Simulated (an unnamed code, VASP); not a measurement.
# Te2Pt: VASP beside the unnamed code, part 2 of 3

Aim: how closely do two programs agree when they are given the same cell, functional and k mesh? The cell is taken from a series of runs on this material, whose earlier steps may have relaxed, scaled, displaced or heated it; both programs get it as it stands.

VASP 6.6.1 and the unnamed code.

So far: The structure; the unnamed code: zone-centre phonons, LDA, pair 1.

## (3) VASP: zone-centre phonons, LDA, pair 1

Level of this step: LDA; plane waves and PAW (Pt, Te) (VASP).

The same cell, functional (in two slightly different forms) and mesh now go to VASP, with its own data sets.

Lines of VASP's logs that name or quote its potential files are left out.

The input, INCAR:

```
SYSTEM = Te2Pt
PREC = Accurate
ENCUT = 500
EDIFF = 1E-08
NELM = 120
ISMEAR = 0
SIGMA = 0.01
LREAL = .FALSE.
ALGO = Normal
GGA = CA
NBANDS = 17
LASPH = .TRUE.
LORBIT = 11
LWAVE = .FALSE.
LCHARG = .FALSE.
ISIF = 2
LDIPOL = .TRUE.
IDIPOL = 3
DIPOL = 0.5 0.5 0.329
LVHAR = .TRUE.
IBRION = 8
GGA_COMPAT = .FALSE.
EFERMI = MIDGAP
NELMDL = -8
KPAR = 2
```

The input, POSCAR:

```
Te2Pt
1.0
    3.9374991884      0.0000000000      0.0000000000
   -1.9687495942      3.3758745813      0.0000000000
    0.0000000000      0.0000000000     30.4240000000
Pt Te
1 2
Direct
    0.0000000000      0.0000000000      0.3286878780
    0.3344526331      0.6689052662      0.3741982919
    0.6655473669      0.3310947338      0.2831774641
```

The input, KPOINTS:

```
Automatic mesh
0
Gamma
9 9 1
0 0 0
```

PAW data sets: Pt and Te (LDA family, release 64).

Run with:

```bash
> mpirun -np 2 vasp_std
```

Numbers of over 12 decimals in the logs are rounded to 6 here.

Output:

```text
[banner, memory and clock lines left out]
running    2 mpi-ranks, on    1 nodes
 distrk:  each k-point on    1 cores,    2 groups
 distr:  one band on    1 cores,    1 groups

 POSCAR found type information on POSCAR PtTe
 POSCAR found :  2 types and       3 ions
 LDA part: xc-table for (Slater(with rela. corr.)+CA(PZ))
 , standard interpolation
 POSCAR, INCAR and KPOINTS ok, starting setup
 FFT: planning ... GRIDC
 FFT: planning ... GRID_SOFT
 FFT: planning ... GRID
 WAVECAR not read
 entering main loop
       N       E                     dE             d eps       ncg     rms          rms(c)
DAV:   1     0.164087987770E+03    0.16409E+03   -0.64005E+03   850   0.862E+02
DAV:   2     0.180993155083E+01   -0.16228E+03   -0.15484E+03  1453   0.148E+02
DAV:   3    -0.162349505709E+02   -0.18045E+02   -0.17912E+02  1113   0.626E+01
[... 3 lines left out ...]
DAV:   7    -0.165567220008E+02   -0.24144E-05   -0.24144E-05  1355   0.163E-02
DAV:   8    -0.165567220764E+02   -0.75617E-07   -0.75606E-07  1272   0.209E-03    0.130E+01
DAV:   9    -0.161258927611E+02    0.43083E+00   -0.25781E+00   897   0.139E+01    0.785E+00
DAV:  10    -0.160426760510E+02    0.83217E-01   -0.10376E+00   990   0.932E+00    0.299E+00
DAV:  11    -0.159644294016E+02    0.78247E-01   -0.15846E-01  1081   0.387E+00    0.729E-01
DAV:  12    -0.159618414444E+02    0.25880E-02   -0.44285E-02  1053   0.154E+00    0.309E-01
DAV:  13    -0.159618124554E+02    0.28989E-04   -0.19267E-03  1150   0.323E-01    0.302E-01
DAV:  14    -0.159619041885E+02   -0.91733E-04   -0.14183E-04  1035   0.735E-02    0.992E-02
[...]
DAV:  25    -0.159620788313E+02   -0.24097E-06   -0.47267E-09   925   0.335E-04    0.711E-04
DAV:  26    -0.159620789386E+02   -0.10724E-06   -0.39911E-10   978   0.165E-04    0.268E-04
DAV:  27    -0.159620792162E+02   -0.27765E-06   -0.19541E-09   839   0.160E-04    0.325E-04
DAV:  28    -0.159620792667E+02   -0.50459E-07    0.31484E-11   907   0.724E-05    0.260E-04
DAV:  29    -0.159620793377E+02   -0.71015E-07   -0.14769E-10   858   0.138E-04    0.665E-05
DAV:  30    -0.159620793520E+02   -0.14323E-07    0.31437E-10   953   0.583E-05    0.357E-05
DAV:  31    -0.159620793638E+02   -0.11746E-07    0.31461E-10   764   0.512E-05    0.129E-05
DAV:  32    -0.159620793688E+02   -0.49779E-08    0.34511E-10   844   0.168E-05
   1 F= -.15962079E+02 E0= -.15962079E+02  d E =0.000000E+00
 Linear response reoptimize wavefunctions to high precision
DAV:   1    -0.159620793708E+02   -0.20063E-08    0.35858E-10   815   0.872E-06
DAV:   2    -0.159620793708E+02   -0.13642E-10    0.36127E-10   801   0.274E-06
 Linear response DOF=           6
 Linear response progress:
  Degree of freedom:   1/  6
       N       E                     dE             d eps       ncg     rms          rms(c)
RMM:   1    -0.256094492151E+00   -0.25609E+00   -0.24937E-01  1538   0.331E+00
RMM:   2    -0.251264709634E+00    0.48298E-02   -0.66651E-03  1291   0.486E-01    0.190E-01
RMM:   3    -0.251184656861E+00    0.80053E-04   -0.35932E-04  1309   0.120E-01    0.114E-01
RMM:   4    -0.251679332960E+00   -0.49468E-03   -0.58207E-04  1358   0.132E-01    0.188E-02
RMM:   5    -0.251628947832E+00    0.50385E-04   -0.38783E-05  1367   0.383E-02    0.809E-03
RMM:   6    -0.251631376535E+00   -0.24287E-05   -0.38243E-06  1426   0.110E-02    0.218E-03
RMM:   7    -0.251619208388E+00    0.12168E-04   -0.51958E-07  1470   0.394E-03    0.154E-03
RMM:   8    -0.251610817245E+00    0.83911E-05   -0.13307E-07  1456   0.184E-03    0.391E-04
RMM:   9    -0.251608155716E+00    0.26615E-05    0.38602E-09  1497   0.669E-04    0.227E-04
RMM:  10    -0.251608741232E+00   -0.58552E-06    0.75137E-09  1473   0.368E-04    0.495E-05
RMM:  11    -0.251609080872E+00   -0.33964E-06    0.27157E-08  1549   0.933E-05    0.128E-05
RMM:  12    -0.251609226490E+00   -0.14562E-06    0.18050E-08  1512   0.214E-05    0.522E-06
RMM:  13    -0.251609233704E+00   -0.72147E-08    0.17384E-08  1523   0.135E-05    0.323E-06
 first order change of Fermi-energy   0.11434E-02
 force on displaced ion       1 direction 1 : -14.291   0.000   0.000
 Linear response progress:
  Degree of freedom:   2/  6
       N       E                     dE             d eps       ncg     rms          rms(c)
RMM:   1    -0.256129844522E+00   -0.25613E+00   -0.25084E-01  1557   0.331E+00
RMM:   2    -0.251191796380E+00    0.49380E-02   -0.67721E-03  1295   0.489E-01    0.190E-01
RMM:   3    -0.251112516615E+00    0.79280E-04   -0.36469E-04  1319   0.121E-01    0.114E-01
RMM:   4    -0.251615154880E+00   -0.50264E-03   -0.59188E-04  1367   0.133E-01    0.190E-02
RMM:   5    -0.251566359288E+00    0.48796E-04   -0.39508E-05  1382   0.386E-02    0.826E-03
RMM:   6    -0.251566873673E+00   -0.51438E-06   -0.46692E-06  1456   0.117E-02    0.276E-03
RMM:   7    -0.251561177256E+00    0.56964E-05   -0.83133E-07  1464   0.442E-03    0.174E-03
RMM:   8    -0.251553044093E+00    0.81332E-05   -0.19996E-08  1489   0.811E-04    0.105E-03
RMM:   9    -0.251544902153E+00    0.81419E-05   -0.58299E-08  1490   0.129E-03    0.145E-04
[...]
RMM:   7    -0.275193310149E+00   -0.18108E-03   -0.23101E-05  1503   0.186E-02    0.596E-03
RMM:   8    -0.275202774430E+00   -0.94643E-05   -0.64176E-07  1536   0.378E-03    0.440E-03
RMM:   9    -0.275260895181E+00   -0.58121E-04   -0.75673E-06  1497   0.756E-03    0.230E-03
RMM:  10    -0.275281835908E+00   -0.20941E-04   -0.63296E-07  1533   0.248E-03    0.103E-03
RMM:  11    -0.275310115251E+00   -0.28279E-04   -0.14689E-06  1530   0.271E-03    0.522E-04
RMM:  12    -0.275314701225E+00   -0.45860E-05    0.46049E-07  1590   0.107E-03    0.397E-04
RMM:  13    -0.275314094110E+00    0.60712E-06    0.14825E-06  1578   0.108E-03    0.108E-04
RMM:  14    -0.275313987471E+00    0.10664E-06   -0.11086E-07  1592   0.367E-04    0.871E-05
[...]
RMM:  18    -0.275310170753E+00    0.31506E-06    0.58777E-08  1583   0.414E-05    0.111E-05
RMM:  19    -0.275309863333E+00    0.30742E-06    0.18861E-08  1585   0.391E-05    0.819E-06
RMM:  20    -0.275309873940E+00   -0.10607E-07    0.26736E-08  1455   0.842E-06    0.230E-06
RMM:  21    -0.275309899235E+00   -0.25295E-07    0.49379E-09  1481   0.833E-06    0.223E-06
RMM:  22    -0.275309930246E+00   -0.31011E-07    0.11907E-08  1336   0.426E-06    0.749E-07
RMM:  23    -0.275309981390E+00   -0.51144E-07    0.69496E-09  1316   0.351E-06    0.795E-07
RMM:  24    -0.275310032040E+00   -0.50650E-07    0.79369E-09  1293   0.335E-06    0.267E-07
RMM:  25    -0.275310039735E+00   -0.76948E-08    0.85621E-09  1011   0.235E-06    0.249E-07
 first order change of Fermi-energy   0.63433E-01
 force on displaced ion       1 direction 3 :   0.000  -0.108 -13.849
 Linear response progress:
  Degree of freedom:   4/  6
       N       E                     dE             d eps       ncg     rms          rms(c)
RMM:   1    -0.430126557878E-01   -0.43013E-01    0.34588E-02  3463   0.109E+00
RMM:   2    -0.425279574987E-01    0.48470E-03   -0.20967E-03  2306   0.236E-01    0.906E-02
RMM:   3    -0.424675871380E-01    0.60370E-04   -0.11995E-04  2302   0.621E-02    0.576E-02
RMM:   4    -0.423993226469E-01    0.68264E-04   -0.27632E-05  2405   0.295E-02    0.861E-03
RMM:   5    -0.423890620021E-01    0.10261E-04   -0.12724E-06  2478   0.722E-03    0.397E-03
RMM:   6    -0.423835309350E-01    0.55311E-05   -0.20642E-07  2478   0.256E-03    0.138E-03
RMM:   7    -0.423828839320E-01    0.64700E-06    0.74990E-08  2504   0.735E-04    0.595E-04
RMM:   8    -0.423826993479E-01    0.18458E-06   -0.79464E-08  2502   0.335E-04    0.221E-04
RMM:   9    -0.423826035337E-01    0.95814E-07    0.14876E-08  2511   0.124E-04    0.468E-05
RMM:  10    -0.423825924188E-01    0.11115E-07    0.40555E-09  2532   0.517E-05    0.793E-06
RMM:  11    -0.423825930245E-01   -0.60573E-09   -0.76400E-09  2573   0.149E-05    0.370E-06
 first order change of Fermi-energy  -0.86885E-03
 force on displaced ion       2 direction 1 :  -7.815   0.000   0.000
 Linear response progress:
  Degree of freedom:   5/  6
       N       E                     dE             d eps       ncg     rms          rms(c)
RMM:   1    -0.429435864186E-01   -0.42944E-01    0.32760E-02  2108   0.109E+00
RMM:   2    -0.423573925210E-01    0.58619E-03   -0.21316E-03  1412   0.237E-01    0.901E-02
RMM:   3    -0.422954885920E-01    0.61904E-04   -0.11527E-04  1396   0.621E-02    0.573E-02
RMM:   4    -0.422278092208E-01    0.67679E-04   -0.27075E-05  1452   0.293E-02    0.869E-03
RMM:   5    -0.422175538779E-01    0.10255E-04   -0.14718E-06  1512   0.735E-03    0.395E-03
RMM:   6    -0.422133085235E-01    0.42454E-05   -0.34239E-07  1509   0.264E-03    0.202E-03
RMM:   7    -0.422115004045E-01    0.18081E-05    0.23504E-08  1515   0.116E-03    0.911E-04
RMM:   8    -0.422112383468E-01    0.26206E-06   -0.39793E-08  1530   0.490E-04    0.289E-04
RMM:   9    -0.422111122001E-01    0.12615E-06   -0.92905E-09  1551   0.152E-04    0.613E-05
RMM:  10    -0.422110824672E-01    0.29733E-07    0.88950E-09  1541   0.582E-05    0.140E-05
RMM:  11    -0.422110920604E-01   -0.95932E-08   -0.13214E-08  1552   0.215E-05    0.441E-06
 first order change of Fermi-energy   0.47517E+00
 force on displaced ion       2 direction 2 :   0.000  -7.915  -0.037
 Linear response progress:
  Degree of freedom:   6/  6
       N       E                     dE             d eps       ncg     rms          rms(c)
RMM:   1    -0.840641946688E-01   -0.84064E-01    0.10427E-02  2407   0.121E+00
RMM:   2    -0.750841642329E-01    0.89800E-02   -0.36081E-03  1505   0.341E-01    0.238E-01
RMM:   3    -0.726471896259E-01    0.24370E-02   -0.15181E-02  1574   0.432E-01    0.213E-01
[... 8 lines left out ...]
RMM:  12    -0.708427876104E-01   -0.26557E-04   -0.77660E-07  1580   0.189E-03    0.339E-04
RMM:  13    -0.708426973939E-01    0.90217E-07   -0.82405E-07  1575   0.366E-04    0.242E-04
RMM:  14    -0.708462761357E-01   -0.35787E-05   -0.18470E-06  1644   0.110E-03    0.157E-04
[...]
RMM:  20    -0.708431454476E-01    0.75425E-07   -0.45394E-08  1574   0.169E-05    0.962E-06
RMM:  21    -0.708431062318E-01    0.39216E-07    0.62747E-09  1569   0.156E-05    0.414E-06
RMM:  22    -0.708431400705E-01   -0.33839E-07    0.98925E-09  1345   0.520E-06    0.131E-06
RMM:  23    -0.708431745699E-01   -0.34499E-07    0.63246E-10  1375   0.597E-06    0.126E-06
RMM:  24    -0.708432402047E-01   -0.65635E-07    0.62290E-11  1349   0.391E-06    0.658E-07
RMM:  25    -0.708432696262E-01   -0.29421E-07   -0.26300E-12  1159   0.258E-06    0.776E-07
RMM:  26    -0.708432838827E-01   -0.14257E-07   -0.10519E-09  1147   0.245E-06    0.254E-07
RMM:  27    -0.708432898940E-01   -0.60113E-08   -0.14285E-09  1014   0.216E-06    0.229E-07
 first order change of Fermi-energy   0.18812E-02
 force on displaced ion       2 direction 3 :  -0.000  -0.039  -9.729
 Linear response finished
```

Parts of OUTCAR (step 3):

```text
ion  position               nearest neighbor table
   1  0.000  0.000  0.329-   3 2.65   2 2.65   3 2.65   3 2.65   2 2.65   2 2.65
   2  0.334  0.669  0.374-   1 2.65   1 2.65   1 2.65   3 3.56   3 3.58   3 3.58
   3  0.666  0.331  0.283-   1 2.65   1 2.65   1 2.65   2 3.56   2 3.58   2 3.58

  LATTYP: Found a base centered orthorhombic cell.
 ALAT       =     3.9374991884
 B/A-ratio  =     1.7147302995
 C/A-ratio  =     7.7267317514

 Subroutine GETGRP returns: Found  4 space group operations
 (whereof  2 operations were pure point group operations)

The static configuration has the point symmetry C_1h.
 The point group associated with its full space group is C_2h.

 Found     25 irreducible k-points:

   k-points           NKPTS =     25   k-points in BZ     NKDIM =     25   number of bands    NBANDS=     17

   dimension x,y,z NGX =    30 NGY =   30 NGZ =  224
   dimension x,y,z NGXF=    60 NGYF=   60 NGZF=  448

   ENCUT  =  500.0 eV  36.75 Ry    6.06 a.u.   7.18  7.13 55.47*2*pi/ulx,y,z

   NELECT =      22.0000    total number of electrons

 k-points in reciprocal lattice and weights: Automatic mesh
   0.00000000  0.00000000  0.00000000       0.012
   0.11111111  0.00000000  0.00000000       0.049
   0.22222222  0.00000000  0.00000000       0.049
   0.33333333  0.00000000  0.00000000       0.049
   0.44444444  0.00000000  0.00000000       0.049
   0.00000000  0.11111111  0.00000000       0.025
   0.11111111  0.11111111  0.00000000       0.049
   0.22222222  0.11111111  0.00000000       0.049
   0.33333333  0.11111111  0.00000000       0.049
[...]
0.00000000  0.44444444  0.00000000       0.025
   0.11111111  0.44444444  0.00000000       0.025

 dipolmoment           0.000000      0.000000     -0.000000 electrons x Angstroem

 average (electrostatic) potential at core
       1 -77.2129       2 -97.8935       3 -97.8935

  Total        0.2836402      0.6994089      0.0891041      0.0000000      0.0007678      0.0000000
  in kB        1.1237126      2.7708857      0.3530087      0.0000000      0.0030419      0.0000000
  external PRESSURE =       1.4158690 kB  Pullay stress =       0.0000000 kB

  energy-cutoff  :      500.00
  volume of cell :      404.41
      direct lattice vectors                 reciprocal lattice vectors
     3.937499188  0.000000000  0.000000000     0.253968306  0.148109768  0.000000000
    -1.968749594  3.375874581  0.000000000     0.000000000  0.296219535  0.000000000
     0.000000000  0.000000000 30.424000000     0.000000000  0.000000000  0.032868788

 POSITION                                       TOTAL-FORCE (eV/Angst)
 -----------------------------------------------------------------------------------
      0.00000      0.00000     10.00000         0.000000      0.000000      0.000000
      0.00000      2.25814     11.38461         0.000000     -0.000015      0.037612
      1.96875      1.11773      8.61539        -0.000000      0.000015     -0.037612
 -----------------------------------------------------------------------------------
    total drift:                                0.000000     -0.000002     -0.000009

 Eigenvectors and eigenvalues of the dynamical matrix
 ----------------------------------------------------

   1 f  =    5.665822 THz    35.599409 2PiTHz  188.991475 cm-1    23.431946 meV
             X         Y         Z           dx          dy          dz
      0.000000  0.000000 10.000000     0.000000   -0.705909   -0.258253
      0.000000  2.258140 11.384609    -0.000000    0.436374    0.164550
      1.968750  1.117734  8.615391    -0.000000    0.436374    0.164550

   2 f  =    5.619634 THz    35.309203 2PiTHz  187.450817 cm-1    23.240929 meV
             X         Y         Z           dx          dy          dz
      0.000000  0.000000 10.000000     0.752952    0.000000    0.000000
      0.000000  2.258140 11.384609    -0.465330   -0.000000   -0.000000
      1.968750  1.117734  8.615391    -0.465330   -0.000000   -0.000000

   3 f  =    5.596610 THz    35.164538 2PiTHz  186.682818 cm-1    23.145709 meV
             X         Y         Z           dx          dy          dz
      0.000000  0.000000 10.000000     0.000000   -0.261759    0.696892
      0.000000  2.258140 11.384609    -0.000000    0.161756   -0.443561
      1.968750  1.117734  8.615391    -0.000000    0.161756   -0.443561

   4 f  =    4.817588 THz    30.269801 2PiTHz  160.697455 cm-1    19.923936 meV
             X         Y         Z           dx          dy          dz
      0.000000  0.000000 10.000000    -0.000000   -0.000000   -0.000000
      0.000000  2.258140 11.384609     0.000000    0.003225    0.707099
      1.968750  1.117734  8.615391    -0.000000   -0.003225   -0.707099

   5 f  =    4.056649 THz    25.488677 2PiTHz  135.315245 cm-1    16.776945 meV
             X         Y         Z           dx          dy          dz
      0.000000  0.000000 10.000000     0.000000   -0.000000   -0.000000
      0.000000  2.258140 11.384609    -0.000000    0.707099   -0.003225
      1.968750  1.117734  8.615391     0.000000   -0.707099    0.003225

   6 f  =    4.032434 THz    25.336530 2PiTHz  134.507519 cm-1    16.676799 meV
             X         Y         Z           dx          dy          dz
      0.000000  0.000000 10.000000     0.000000    0.000000    0.000000
      0.000000  2.258140 11.384609     0.707107    0.000000   -0.000000
      1.968750  1.117734  8.615391    -0.707107   -0.000000    0.000000

   7 f/i=    0.000388 THz     0.002439 2PiTHz    0.012947 cm-1     0.001605 meV
             X         Y         Z           dx          dy          dz
      0.000000  0.000000 10.000000     0.000000   -0.658155    0.002488
      0.000000  2.258140 11.384609     0.000000   -0.532362    0.002014
      1.968750  1.117734  8.615391     0.000000   -0.532362    0.002014

   8 f/i=    0.001011 THz     0.006350 2PiTHz    0.033712 cm-1     0.004180 meV
             X         Y         Z           dx          dy          dz
      0.000000  0.000000 10.000000     0.658075    0.000000   -0.000000
      0.000000  2.258140 11.384609     0.532417    0.000000   -0.000000
      1.968750  1.117734  8.615391     0.532417    0.000000   -0.000000

   9 f/i=    0.081343 THz     0.511092 2PiTHz    2.713305 cm-1     0.336407 meV
             X         Y         Z           dx          dy          dz
      0.000000  0.000000 10.000000    -0.000000   -0.002619   -0.669059
      0.000000  2.258140 11.384609    -0.000000   -0.001932   -0.525521
      1.968750  1.117734  8.615391    -0.000000   -0.001932   -0.525521

 ELASTIC MODULI CONTR FROM IONIC RELAXATION (kBar)
 Direction    XX          YY          ZZ          XY          YZ          ZX
 --------------------------------------------------------------------------------
 XX        -148.6067    -77.6217   -145.3711     -0.0000     67.6315      0.0000
 YY         -77.6217   -155.3161   -146.5562     -0.0000    -72.9127      0.0000
 ZZ        -145.3711   -146.5562   -185.6645     -0.0000     -0.4452      0.0000
 XY          -0.0000     -0.0000     -0.0000    -39.2142     -0.0000     66.9923
 YZ          67.6315    -72.9127     -0.4452     -0.0000   -132.8565      0.0000
 ZX           0.0000      0.0000      0.0000     66.9923      0.0000   -114.4478
 --------------------------------------------------------------------------------

 vacuum level on the upper side and lower side of the slab         2.384         2.384
```

The gap is read on the k-mesh alone, so it is an upper bound where the band edges lie off the mesh. Energies printed during the response cycles are not total energies of the cell.

## (4) Side by side

Known differences besides the potentials themselves: the two LDA forms differ slightly; fixed occupations in the unnamed code, narrow Gaussian smearing in VASP; the unnamed code cuts the interaction across the vacuum, VASP repeats the sheet with a dipole correction (LDIPOL); the data sets hold 50 valence electrons in the unnamed code (on its PAW soft_1 files) and 22 in VASP; the cutoff is 420 eV in the unnamed code and 500 eV in VASP; VASP's log shows a relativistic correction to its local exchange, the unnamed code's none. Total energies have different zeros and are not compared.

Compared:

```csv
quantity,unnamed code,VASP,difference
optical mode 1 (cm⁻¹),134.2,134.5,-0.23 %
optical mode 2 (cm⁻¹),135.1,135.3,-0.17 %
optical mode 3 (cm⁻¹),159.9,160.7,-0.47 %
optical mode 4 (cm⁻¹),186.3,186.7,-0.21 %
optical mode 5 (cm⁻¹),187.1,187.5,-0.17 %
optical mode 6 (cm⁻¹),188.7,189.0,-0.17 %
```

Modes are paired by rising frequency, not by their patterns, so a pair may set unlike modes beside each other; they are those without the splitting of longitudinal modes. Where the cell holds vacuum, a pressure given here is an average over it and none of the material.

## A check: the dipole correction in a response run

The input of VASP's phonon run in step 3 combines linear response (IBRION = 8) with the dipole correction (LDIPOL). VASP doesn't warn of that, but in this version the combination can spoil the modes that move atoms along the normal.

The rerun leaves the dipole correction out. Changes to INCAR:

```diff
-LDIPOL = .TRUE.
-IDIPOL = 3
-DIPOL = 0.5 0.5 0.329
-LVHAR = .TRUE.
-KPAR = 2
+KPAR = 4
```

KPAR shares the k points among the ranks. The runs of the test:

| run | LDIPOL |
| --- | --- |
| first run | on |
| rerun | off |
| finite displacements | on |

The modes in cm⁻¹, with imaginary ones negative and each column sorted, so that a row need not be the same vibration throughout:

| no. | first run | rerun | finite displacements | unnamed code, unchanged |
| --- | --- | --- | --- | --- |
| 1 | -2.7 | 0.0 | 0.0 | 0.0 |
| 2 | 0.0 | 0.0 | 0.0 | 0.0 |
| 3 | 0.0 | 0.0 | 0.0 | 0.0 |
| 4 | 134.5 | 134.5 | 134.5 | 134.2 |
| 5 | 135.3 | 135.3 | 135.4 | 135.1 |
| 6 | 160.7 | 160.6 | 160.6 | 159.9 |
| 7 | 186.7 | 186.8 | 186.8 | 186.3 |
| 8 | 187.5 | 187.5 | 187.5 | 187.1 |
| 9 | 189.0 | 189.0 | 189.0 | 188.7 |

Finite displacements (IBRION = 6) are an independent check, and do work with the dipole correction. Row by row, the rerun and that check differ by at most 0.1 cm⁻¹. The first run was on 2 MPI ranks of Intel Xeon Platinum 8375C at 2.90GHz (Ice Lake), shared host. The new runs used another build of VASP 6.6.1, on 4 MPI ranks of AMD EPYC (Zen 4) in a virtual machine, shared host.

Row by row, the first run and the rerun differ by at most 2.7 cm⁻¹. Row by row, the rerun and the unnamed code differ by at most 0.7 cm⁻¹. The other numbers above are still those of the first settings.

(Part 2 of 3 ends here.)

[Lines on the potential files, build, host, timing and source positions are cut from VASP's logs without a mark.]

[Logs are printed without paths, hosts, clocks, repeated set-up lines and the standing remarks that a program may print on its own settings, such as how far it seeks lower states.]

[Hosts, paths, dates, database ids (printed as entryN), source tags and the programs' standing remarks are cut or masked in the printed files.]

[VASP runs that did not converge can be left out without a line of their own.]
